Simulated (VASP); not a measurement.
# Quasiparticle energies of BN in VASP, part 2 of 3

How does the gap of BN change from the starting functional to GW? The cell has space group P6_3/mmc. The start is a cell from a database of measured crystal structures.

VASP 6.6.1, plane waves and PAW; the level of theory is named at each step.

So far. Step 2 (Ground state, k-mesh 3×3×2): The cell has a gap of 4.21 eV on mesh and path.

### Step 3. Empty bands, k-mesh 3×3×2

Level of this step: PBE; plane waves and PAW (B_GW, N_GW) (VASP).

The next step needs empty bands that the ground-state run didn't converge, so the Hamiltonian is diagonalised exactly for NBANDS bands, in a single step. LOPTICS writes the k-derivatives of the orbitals (WAVEDER), which give the long-wavelength limit of the screening.

Input file INCAR:

```
SYSTEM = BN
PREC = Accurate
ENCUT = 450
ISMEAR = 0
SIGMA = 0.01
LREAL = .FALSE.
GGA = PE
NBANDS = 88
ALGO = Exact
NELM = 1
LWAVE = .TRUE.
LCHARG = .FALSE.
LOPTICS = .TRUE.
NEDOS = 1000
CSHIFT = 0.1
```

Input file POSCAR:

```
BN
1.0
    2.5039900000      0.0000000000      0.0000000000
   -1.2519950000      2.1685189508      0.0000000000
    0.0000000000      0.0000000000      6.6612000000
B N
2 2
Direct
    0.3333333333      0.6666666667      0.2500000000
    0.6666666667      0.3333333333      0.7500000000
    0.3333333333      0.6666666667      0.7500000000
    0.6666666667      0.3333333333      0.2500000000
```

Input file KPOINTS:

```
Automatic mesh
0
Gamma
3 3 2
0 0 0
```

Potentials, in the order of the species: B_GW and N_GW (PBE family, release 64).

Command:

```console
mpirun -np 8 vasp_std
```

The log of the run:

```text
[banner, memory and clock lines left out]
running    8 mpi-ranks, on    1 nodes
 distrk:  each k-point on    8 cores,    1 groups
 distr:  one band on    1 cores,    8 groups

 POSCAR found type information on POSCAR B N
 POSCAR found :  2 types and       4 ions
 [... a notice as in an earlier step ...]

 LDA part: xc-table for (Slater+PW92), standard interpolation
 found WAVECAR, reading the header
  number of bands has changed, file:    16 present:    88
  trying to continue reading WAVECAR, but it might fail
 POSCAR, INCAR and KPOINTS ok, starting setup
 FFT: planning ... GRIDC
 FFT: planning ... GRID_SOFT
 FFT: planning ... GRID
 reading WAVECAR
 random initialization beyond band           16
 the WAVECAR file was read successfully
 initial charge from wavefunction
 entering main loop
       N       E                     dE             d eps       ncg     rms          rms(c)
DIA:   1    -0.349603858485E+02   -0.34960E+02    0.00000E+00     0   0.000E+00
   1 F= -.34960386E+02 E0= -.34960386E+02  d E =-.732614E-62
 writing wavefunctions
 optical routines
 imaginary and real dielectric function
 recalculating local potential from charge density
 direction            1
 direction            2
 direction            3
```

Wall time 3 s (8 MPI ranks of AMD EPYC 7R43, shared host); peak memory 0.76 GiB; 18 s of CPU time.

Parts of OUTCAR (step 3):

```text
 Found      6 irreducible k-points:

   k-points           NKPTS =      6   k-points in BZ     NKDIM =      6   number of bands    NBANDS=     88

   NELECT =      16.0000    total number of electrons

 E-fermi :   2.4397

 k-point     1 :       0.0000    0.0000    0.0000
  band No.  band energies     occupation
    ...
      4      -1.7967      2.00000
      5       1.0017      2.00000
      6       1.0017      2.00000
      7       1.0354      2.00000
      8       1.0354      2.00000
      9       7.5276      0.00000
     10      12.5942      0.00000
     11      13.8593      0.00000
     12      13.8593      0.00000
     13      13.9809      0.00000
    ...

 k-point     3 :       0.3333    0.3333    0.0000
  band No.  band energies     occupation
    ...
      4      -5.4964      2.00000
      5      -4.8352      2.00000
      6      -4.8352      2.00000
      7       2.2457      2.00000
      8       2.2457      2.00000
      9       7.1613      0.00000
     10       7.1613      0.00000
     11      13.0689      0.00000
     12      15.5325      0.00000
     13      15.5325      0.00000
    ...

  Total        0.0736670      0.0736670      0.0384345      0.0000000     -0.0000000      0.0000000
  in kB        3.2631390      3.2631390      1.7024879      0.0000000     -0.0000000      0.0000000
  external PRESSURE =       2.7429220 kB  Pullay stress =       0.0000000 kB

 POSITION                                       TOTAL-FORCE (eV/Angst)
 -----------------------------------------------------------------------------------
     -0.00000      1.44568      1.66530        -0.000000     -0.000000      0.000000
      1.25200      0.72284      4.99590         0.000000      0.000000      0.000000
     -0.00000      1.44568      4.99590        -0.000000     -0.000000      0.000000
      1.25200      0.72284      1.66530        -0.000000      0.000000      0.000000
 -----------------------------------------------------------------------------------
    total drift:                               -0.000000      0.000000      0.000000

  FREE ENERGIE OF THE ION-ELECTRON SYSTEM (eV)
  ---------------------------------------------------
  free  energy   TOTEN  =       -34.9603858485 eV

  energy  without entropy=      -34.9603858485  energy(sigma->0) =      -34.96038585

 plasma frequency squared (from intraband transitions) (eV^2)
  --------------------------------------------------------------------------------------
       0.000       0.000       0.000
      -0.000       0.000       0.000
       0.000       0.000       0.000

[... 10 parts as in an earlier step ...]

[... 3 further parts left out ...]
```

The gap is read on the k-mesh alone, so it is an upper bound where the band edges lie off the mesh.

A gap read on the k-mesh alone can miss the band edges.

Numbers from this step:

```
gap on the k-mesh              : 4.626 eV
least direct gap on the k-mesh : 4.626 eV
```

WAVECAR now holds 88 bands for 16 electrons. Its independent-particle dielectric tensor has xx, yy, zz = 5.5, 5.5, 3.1 on this mesh, which isn't tested for convergence in mesh or bands and lacks local fields.

### Step 4. G0W0, k-mesh 3×3×2

This step: G0W0 on PBE; plane waves and PAW (B_GW, N_GW) (VASP 6.6.1).

G0W0 keeps orbitals and screening fixed and shifts each of the lowest NBANDSGW levels once.

Input file INCAR:

```
SYSTEM = BN
PREC = Accurate
ENCUT = 450
ISMEAR = 0
SIGMA = 0.01
LREAL = .FALSE.
GGA = PE
NBANDS = 88
ALGO = EVGW0
NELMGW = 1
ENCUTGW = 100
NOMEGA = 48
PRECFOCK = Fast
NBANDSGW = 16
LWAVE = .FALSE.
LCHARG = .FALSE.
```

POSCAR is that of step 3.

KPOINTS is that of step 3.

Command:

```console
mpirun -np 8 vasp_std
```

The log of the run:

```text
[banner, memory and clock lines left out]
running    8 mpi-ranks, on    1 nodes
 distrk:  each k-point on    8 cores,    1 groups
 distr:  one band on    1 cores,    8 groups

 POSCAR found type information on POSCAR B N
 POSCAR found :  2 types and       4 ions
 [... a notice as in an earlier step ...]

|                                                                             |
|           W    W    AA    RRRRR   N    N  II  N    N   GGGG   !!!           |
|           W    W   A  A   R    R  NN   N  II  NN   N  G    G  !!!           |
|           W    W  A    A  R    R  N N  N  II  N N  N  G       !!!           |
|           W WW W  AAAAAA  RRRRR   N  N N  II  N  N N  G  GGG   !            |
|           WW  WW  A    A  R   R   N   NN  II  N   NN  G    G                |
|           W    W  A    A  R    R  N    N  II  N    N   GGGG   !!!           |
|                                                                             |
|     The default for ENCUTGWSOFT is different in this version of VASP.       |
|     please manually set ENCUTGWSOFT =100 in the INCAR file.                 |
|                                                                             |

 LDA part: xc-table for (Slater+PW92), standard interpolation
 found WAVECAR, reading the header
 POSCAR, INCAR and KPOINTS ok, starting setup
 FFT: planning ... GRIDC
 FFT: planning ... GRID_SOFT
 FFT: planning ... GRID
 reading WAVECAR
 the WAVECAR file was read successfully
 initial charge from wavefunction
 available memory per node:     90.80 GB, setting MAXMEM to     92982

 The Fermi energy was updated, please check that it is located mid-gap
 values below the HOMO (VB) or above the LUMO (CB) will cause erroneous energies
 E-fermi :   4.6359

 calculate exact exchange contribution
 the WAVEDER file was read successfully
energies w=
    0.000    0.000    1.237    0.000    2.468    0.000    3.690    0.000
    4.898    0.000    6.088    0.000    7.259    0.000    8.409    0.000
    9.538    0.000   10.646    0.000   11.734    0.000   12.804    0.000
[... 5 lines left out ...]
   39.351    0.000   41.637    0.000   44.203    0.000   47.115    0.000
   50.461    0.000   54.361    0.000   58.978    0.000   64.544    0.000
   71.397    0.000   80.053    0.000   91.338    0.000  106.654    0.000
  128.603    0.000  162.607    0.000  222.144    0.000  352.603    0.000
 responsefunction array rank=      96
 LDA part: xc-table for (Slater+PW92), standard interpolation

 min. memory requirement per mpi rank     49.9 MB, per node    399.4 MB

 allocating   6 responsefunctions rank=    96
 shmem allocating  48 responsefunctions rank=    96
 response function shared by NCSHMEM nodes    1
 Doing            6  frequencies on each core in blocks of           48
NQ=   1    0.0000    0.0000    0.0000,
|.........|.........|.........|.........|.........|.........|.........|.........
 performed         39000 updates of chi_q(r,r)
[... 18 lines left out ...]
|.........|.........|.........|.........|.........|.........|.........|.........
 performed        326000 updates of chi_q(r,r)
 total number of BLAS operations         17.95 Gflops
 resolving degeneracies of screened two electron integrals

 calculate QP shifts <psi_nk| G(iteration)W_0 |psi_nk>: iteration 1
 entering main loop
```

Run time: 3 s. Hardware: 8 MPI ranks; peak memory 0.7 GiB.

Parts of OUTCAR (step 4):

```text
 Found      6 irreducible k-points:

   k-points           NKPTS =      6   k-points in BZ     NKDIM =     18   number of bands    NBANDS=     88

   NELECT =      16.0000    total number of electrons

 E-fermi :   4.6359

 QP shifts <psi_nk| G(iteration)W_0 |psi_nk>: iteration 1
 for sc-GW calculations column KS-energies equals QP-energies in previous step
 and V_xc(KS)=  KS-energies - (<T + V_ion + V_H > + <T+V_H+V_ion>^1  + <V_x>^1)
 k-point   1 :       0.0000    0.0000    0.0000
  band No.  KS-energies  QP-energies   sigma(KS)   V_xc(KS)     V^pw_x(r,r')   Z            occupation Imag(sigma)
    ...
      5       1.0017       0.1197     -19.2671     -18.1555     -22.9791       0.7935       2.0000       0.1476
      6       1.0017       0.1197     -19.2671     -18.1555     -22.9791       0.7935       2.0000       0.1476
      7       1.0354       0.1570     -19.2974     -18.1980     -23.0046       0.7989       2.0000       0.1469
      8       1.0354       0.1570     -19.2974     -18.1980     -23.0046       0.7989       2.0000       0.1469
      9       7.5276       7.7483      -8.3132      -8.5768      -4.3945       0.8371       0.0000      -0.1209
     10      12.5942      13.8459     -11.8597     -13.4755      -6.9556       0.7746       0.0000      -0.2696
     11      13.8593      15.8172     -11.7789     -14.1997      -6.9773       0.8088       0.0000      -0.1620
     12      13.8593      15.8172     -11.7789     -14.1997      -6.9773       0.8088       0.0000      -0.1620
    ...

 k-point   2 :       0.3333    0.0000    0.0000
  band No.  KS-energies  QP-energies   sigma(KS)   V_xc(KS)     V^pw_x(r,r')   Z            occupation Imag(sigma)
    ...
      5      -1.2614      -2.3137     -18.6603     -17.3118     -22.7101       0.7803       2.0000       0.1828
      6      -1.2020      -2.2512     -18.7131     -17.3803     -22.7529       0.7872       2.0000       0.1808
      7      -1.0883      -2.2541     -14.7297     -13.2282     -17.9298       0.7764       2.0000       0.2169
      8       0.6235      -0.2353     -16.3845     -15.2893     -19.3475       0.7841       2.0000       0.1571
      9       9.2061      10.3168     -10.6852     -12.0743      -6.1728       0.7996       0.0000      -0.1640
     10      10.0193      11.3794     -11.9832     -13.7217      -7.3500       0.7823       0.0000      -0.1963
     11      10.4765      11.0086      -8.8818      -9.5275      -4.5846       0.8241       0.0000      -0.1490
     12      12.5487      13.9566     -11.4007     -13.1522      -6.5760       0.8038       0.0000      -0.1691
    ...

 k-point   3 :       0.3333    0.3333    0.0000
  band No.  KS-energies  QP-energies   sigma(KS)   V_xc(KS)     V^pw_x(r,r')   Z            occupation Imag(sigma)
    ...
      5      -4.8352      -6.3084     -17.8174     -15.8834     -22.4809       0.7617       2.0000       0.2690
      6      -4.8352      -6.3084     -17.8174     -15.8834     -22.4809       0.7617       2.0000       0.2690
      7       2.2457       1.5163     -17.0791     -16.1575     -19.9179       0.7914       2.0000       0.1333
      8       2.2457       1.5163     -17.0791     -16.1575     -19.9179       0.7914       2.0000       0.1333
      9       7.1613       8.1749     -10.1120     -11.3748      -5.6284       0.8026       0.0000      -0.1462
     10       7.1613       8.1749     -10.1120     -11.3748      -5.6284       0.8026       0.0000      -0.1462
     11      13.0689      13.3406      -7.2251      -7.5517      -2.8869       0.8316       0.0000      -0.1513
     12      15.5325      16.5050     -10.2207     -11.4603      -5.0948       0.7845       0.0000      -0.2966
    ...

[... 8 parts as in an earlier step ...]

[... 3 further parts left out ...]
```

This step gave:

```
quasiparticle gap on the mesh                 : 6.145 eV
smallest direct quasiparticle gap on the mesh : 6.301 eV
gap of the starting orbitals on the mesh      : 4.626 eV
```

GW takes the gap from 4.626 to 6.145 eV. The mesh misses a band edge: at the starting level the path gave a gap 0.42 eV smaller. The band edges change places after GW: the least gap now runs from band 7 at (0.333, 0.333, 0.5) to band 9 at Γ, while the states that bound the starting gap (band 7 at (0.333, 0.333, 0.5), band 9 at (0.333, 0.333, 0.5)) lie 6.301 eV apart. The value holds for 88 bands, ENCUTGW = 100 eV and this mesh, and isn't shown to be converged in them.

### Step 5. Ground state, k-mesh 6×6×2

This step: PBE; plane waves and PAW (B_GW, N_GW) (VASP 6.6.1).

The orbitals come from a self-consistent PBE run. EDIFF is tight for accurate orbitals, and a narrow smearing avoids fractional occupations.

Input file INCAR:

```
SYSTEM = BN
PREC = Accurate
ENCUT = 450
EDIFF = 1E-08
NELM = 100
ISMEAR = 0
SIGMA = 0.01
LREAL = .FALSE.
ALGO = Normal
GGA = PE
NBANDS = 14
LORBIT = 11
LWAVE = .TRUE.
LCHARG = .FALSE.
KPAR = 8
```

POSCAR is that of step 4.

Input file KPOINTS:

```
Automatic mesh
0
Gamma
6 6 2
0 0 0
```

Command:

```console
mpirun -np 8 vasp_std
```

The log of the run:

```text
[banner, memory and clock lines left out]
running    8 mpi-ranks, on    1 nodes
[...]
[... a notice as in an earlier step ...]

 LDA part: xc-table for (Slater+PW92), standard interpolation
 POSCAR, INCAR and KPOINTS ok, starting setup
[...]
entering main loop
       N       E                     dE             d eps       ncg     rms          rms(c)
DAV:   1     0.809274486553E+02    0.80927E+02   -0.74035E+03   392   0.964E+02
DAV:   2    -0.332352004414E+02   -0.11416E+03   -0.10044E+03   542   0.332E+02
DAV:   3    -0.385462462967E+02   -0.53110E+01   -0.52588E+01   568   0.658E+01
DAV:   4    -0.386478240609E+02   -0.10158E+00   -0.10135E+00   514   0.985E+00
[...]
DAV:  14    -0.351577182950E+02    0.72356E-07   -0.29557E-07   536   0.639E-03    0.345E-04
DAV:  15    -0.351577183389E+02   -0.43857E-07   -0.34093E-08   528   0.198E-03    0.326E-04
DAV:  16    -0.351577183455E+02   -0.65744E-08   -0.40357E-09   280   0.996E-04
   1 F= -.35157718E+02 E0= -.35157718E+02  d E =-.573116E-24
 writing wavefunctions
```

The job ended after 2.4 s (8 MPI ranks; peak memory 0.83 GiB; 15 s of CPU time).

From OUTCAR (step 5):

```text
  Total        0.1338465      0.1338465      0.0659048      0.0000000     -0.0000000      0.0000000
  in kB        5.9288365      5.9288365      2.9193042      0.0000000     -0.0000000      0.0000000
  external PRESSURE =       4.9256591 kB  Pullay stress =       0.0000000 kB

 POSITION                                       TOTAL-FORCE (eV/Angst)
 -----------------------------------------------------------------------------------
     -0.00000      1.44568      1.66530         0.000000     -0.000000      0.000000
      1.25200      0.72284      4.99590        -0.000000      0.000000      0.000000
     -0.00000      1.44568      4.99590        -0.000000      0.000000      0.000000
      1.25200      0.72284      1.66530         0.000000      0.000000      0.000000
 -----------------------------------------------------------------------------------
    total drift:                               -0.000000      0.000000      0.000000

  FREE ENERGIE OF THE ION-ELECTRON SYSTEM (eV)
  ---------------------------------------------------
  free  energy   TOTEN  =       -35.1577183455 eV

  energy  without entropy=      -35.1577183455  energy(sigma->0) =      -35.15771835

[... 1 part as in an earlier step ...]

[... 2 further parts left out ...]
[key lines of the parts left out:]
E-fermi :   2.3530
```

The cell has a gap of 4.30 eV on this mesh.

The run ends at a pressure of 0.49 GPa.

### Step 6. Empty bands, k-mesh 6×6×2

The empty bands are made again, for the run that follows.

Input file INCAR:

```
SYSTEM = BN
PREC = Accurate
ENCUT = 450
ISMEAR = 0
SIGMA = 0.01
LREAL = .FALSE.
GGA = PE
NBANDS = 88
ALGO = Exact
NELM = 1
LWAVE = .TRUE.
LCHARG = .FALSE.
LOPTICS = .TRUE.
NEDOS = 1000
CSHIFT = 0.1
```

POSCAR is that of step 5.

KPOINTS is that of step 5.

Command:

```console
mpirun -np 8 vasp_std
```

The log of the run:

```text
[banner, memory and clock lines left out]
running    8 mpi-ranks, on    1 nodes
[...]
[... a notice as in an earlier step ...]

 LDA part: xc-table for (Slater+PW92), standard interpolation
 found WAVECAR, reading the header
  number of bands has changed, file:    14 present:    88
  trying to continue reading WAVECAR, but it might fail
 POSCAR, INCAR and KPOINTS ok, starting setup
[...]
reading WAVECAR
 random initialization beyond band           14
 the WAVECAR file was read successfully
 initial charge from wavefunction
 entering main loop
       N       E                     dE             d eps       ncg     rms          rms(c)
DIA:   1    -0.351577183457E+02   -0.35158E+02    0.00000E+00     0   0.000E+00
   1 F= -.35157718E+02 E0= -.35157718E+02  d E =-.126126E-76
 writing wavefunctions
 optical routines
 imaginary and real dielectric function
 recalculating local potential from charge density
 direction            1
 direction            2
 direction            3
```

Elapsed: 5.4 s, on 8 MPI ranks; peak memory 0.84 GiB.

OUTCAR, selected parts (step 6):

```text
  Total        0.1342098      0.1342098      0.0664137      0.0000000      0.0000000      0.0000000
  in kB        5.9449281      5.9449281      2.9418470      0.0000000      0.0000000      0.0000000
  external PRESSURE =       4.9439010 kB  Pullay stress =       0.0000000 kB

 POSITION                                       TOTAL-FORCE (eV/Angst)
 -----------------------------------------------------------------------------------
     -0.00000      1.44568      1.66530         0.000000     -0.000000      0.000000
      1.25200      0.72284      4.99590        -0.000000      0.000000      0.000000
     -0.00000      1.44568      4.99590        -0.000000     -0.000000      0.000000
      1.25200      0.72284      1.66530        -0.000000      0.000000      0.000000
 -----------------------------------------------------------------------------------
    total drift:                               -0.000000      0.000000      0.000000

  FREE ENERGIE OF THE ION-ELECTRON SYSTEM (eV)
  ---------------------------------------------------
  free  energy   TOTEN  =       -35.1577183457 eV

  energy  without entropy=      -35.1577183457  energy(sigma->0) =      -35.15771835

[... 1 part as in an earlier step ...]

[... 2 further parts left out ...]
[key lines of the parts left out:]
E-fermi :   2.4139
```

### A fault in the set-up: too few frequencies

VASP gave no warning about it, but the frequency grid of the run of step 4 is coarse. With NOMEGA = 48 and the range left to VASP, the grid reaches 353 eV, and near 10 eV its points lie 1.11 eV apart. Unless CSHIFT is set, fewer frequencies also mean a wider broadening of the response, and a wide broadening shifts the quasiparticle levels.

The rerun takes more frequencies, sets the end of the grid's dense part (OMEGAMAX), and fixes CSHIFT so that grid and broadening can be tested one at a time. After a fresh ground state and empty bands, the GW step runs with these changes:

```diff
-NOMEGA = 48
+NOMEGA = 384
+MAXMEM = 1400
+OMEGAMAX = 30
+CSHIFT = 0.2
```

MAXMEM only caps each rank's memory. Started by `mpirun -np 4 vasp_std`, it gives these band edges in OUTCAR:

```text
 k-point   6 :       0.3333    0.3333    0.5000
  band No.  KS-energies  QP-energies   sigma(KS)   V_xc(KS)     V^pw_x(r,r')   Z            occupation Imag(sigma)
    ...
      8       2.3229       1.6210     -17.2934     -16.4133     -20.1954       0.7976       2.0000       0.0298
    ...
 k-point   1 :       0.0000    0.0000    0.0000
  band No.  KS-energies  QP-energies   sigma(KS)   V_xc(KS)     V^pw_x(r,r')   Z            occupation Imag(sigma)
    ...
      9       7.5276       7.7156      -8.3558      -8.5768      -4.3945       0.8505       0.0000      -0.0290
```

The series that tests it:

| run | NOMEGA | OMEGAMAX (eV) | CSHIFT (eV) | spacing near 10 eV (eV) | gap (eV) | wall time |
| --- | --- | --- | --- | --- | --- | --- |
| first run | 48 | default | default | 1.11 | 6.145 | 3 s |
| the same again | 48 | default | default | 1.11 | 6.145 | 3 s |
| test | 192 | 30 | 0.4 | 0.31 | 6.106 | 4.7 s |
| test | 192 | 30 | 0.2 | 0.31 | 6.101 | 4.7 s |
| rerun | 384 | 30 | 0.2 | 0.15 | 6.095 | 6.6 s |

Doubling the grid from 192 to 384 points moves the gap by 6 meV. Halving the broadening from 0.4 to 0.2 eV moves it by 6 meV. That leaves about 0.02 eV of doubt from the frequency integration. The first run was on 8 MPI ranks of AMD EPYC 7R43 (Zen 3), shared host. The new runs used another build of VASP 6.6.1, on 4 MPI ranks of AMD EPYC (Zen 3) in a virtual machine, shared host.

The quasiparticle gap on this mesh is 6.09 eV, not 6.15 eV: the first grid put it 0.05 eV too high. The GW correction to the starting gap is +1.47 eV in place of +1.52 eV. The smallest direct gap goes from 6.30 to 6.26 eV. Any other number above that rests on the quasiparticle levels is still that of the coarse grid. Convergence in the bands, the response cutoff and the k mesh is a separate matter, which this test doesn't settle.

[end of part 2 of 3]

[Lines on the potential files, build, host, timing and source positions are cut from VASP's logs without a mark.]

[Logs are printed without paths, hosts, clocks, repeated set-up lines and the standing remarks that a program may print on its own settings, such as how far it seeks lower states.]

[Hosts, paths, dates, database ids (printed as entryN), source tags and the programs' standing remarks are cut or masked in the printed files.]

[Pressures printed for these runs are not shown converged in the cutoff: they can be off by several GPa and have the wrong sign.]

[In band tables of VASP the shares of atoms and orbitals are scaled to a sum of 1 inside the atoms' spheres.]
